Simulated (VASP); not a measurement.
A run of VASP 6.6.1 is set up as follows.

Contents of INCAR:

```
  PREC = Accurate
  ENCUT = 600
  EDIFF = 1E-7
  ISMEAR = 0
  SIGMA = 0.1
  LREAL = False
  LASPH = True
  NELM = 60
  ALGO = Normal
  ISIF = 3
  LWAVE = False
  LCHARG = False
  GGA = PE
  IBRION = 2
  NSW = 100
  EDIFFG = -0.01
```

The input KPOINTS:

```
regular mesh
0
Gamma
  18 18 4
```

Contents of POSCAR:

```
Si5Ge
1.0
    2.6705660479      0.0000000000      0.0000000000
   -1.3352830240      2.3127780400      0.0000000000
    0.0000000000      0.0000000000     15.4078093362
Si Ge
5 1
Direct
    0.3333333333      0.6666666667      0.8462184287
    0.3333333333      0.6666666667      0.1537815713
    0.6666666667      0.3333333333      0.0000000000
    0.6666666667      0.3333333333      0.3183994876
    0.6666666667      0.3333333333      0.6816005124
    0.3333333333      0.6666666667      0.5000000000
```

Potentials or basis: VASP PAW PBE potentials, release 64 (Si, Ge_d).

Command:

```sh
$ cat potpaw_PBE.64/Si/POTCAR potpaw_PBE.64/Ge_d/POTCAR > POTCAR
$ mpirun -np 1 vasp_std > vasp.out
```

Question: What does it give for the space group after relaxing (to 0.1 Å)?

Answer: P-6m2 (No. 187).

Question: What does it give for the relaxed cell?

Answer: a = 2.762 Å, b = 2.762 Å, c = 13.978 Å, α = 90.00°, β = 90.00°, γ = 120.00°.

Final structure:
```yaml
crystal:
  lattice:
    - [2.76150, 0.00000, 0.00000]
    - [-1.38075, 2.39153, 0.00000]
    - [0.00000, 0.00000, 13.97763]
  atoms:
    - { symbol: Si, position: [0.33333, 0.66667, 0.84182] }
    - { symbol: Si, position: [0.33333, 0.66667, 0.15818] }
    - { symbol: Si, position: [0.66667, 0.33333, 0.00000] }
    - { symbol: Si, position: [0.66667, 0.33333, 0.31555] }
    - { symbol: Si, position: [0.66667, 0.33333, 0.68445] }
    - { symbol: Ge, position: [0.33333, 0.66667, 0.50000] }
```

Caveat: the highest band isn't always empty, so the run may have too few bands.

Time and hardware: the PBE cell relaxation behind this (6 atoms in its input) took 88 min on one MPI rank of Intel Xeon 8259CL. The host was shared, so the time is rough.

A closer look at the VASP input:

There is a warning in the output of the VASP run above:

```
Your highest band is occupied at some k-points! Unless you are
performing a calculation for an insulator or semiconductor, without
unoccupied bands, you have included TOO FEW BANDS!! Please increase
the parameter NBANDS in file INCAR to ensure that the highest band
is unoccupied at all k-points. It is always recommended to include
a few unoccupied bands to accelerate the convergence of
molecular-dynamics runs (even for insulators or semiconductors),
since the presence of unoccupied bands improves wavefunction
prediction and helps to suppress 'band-crossings'.
```

With 21 bands the highest one wasn't always empty. A run without an empty band can't tell whether further states should be occupied, and if they should, its results are off.

So the calculation was run again with this line in the INCAR, all else as before:

```
NBANDS = 30
```

The warning no longer appears.

|  | first run | second run |
| --- | --- | --- |
| energy per atom, σ → 0 (eV) | -4.7578 | -4.7637 |
| relaxed length of the first cell vector (Å) | 2.762 | 2.761 |
| relaxed length of the third cell vector (Å) | 13.978 | 13.960 |

With the change the energy per atom falls by 0.0059 eV. As far as this setting goes, the second run's values are the better ones. But the second run ends far from its input cell, whose plane waves it kept, so it should be relaxed again from there. The other settings and the input cell are as before, and weren't tested.

Both runs used VASP 6.6.1, the later one in a build with local bug fixes that don't change this comparison. The second took 41 min on one core of an Intel Xeon 6975P-C, on a shared host.
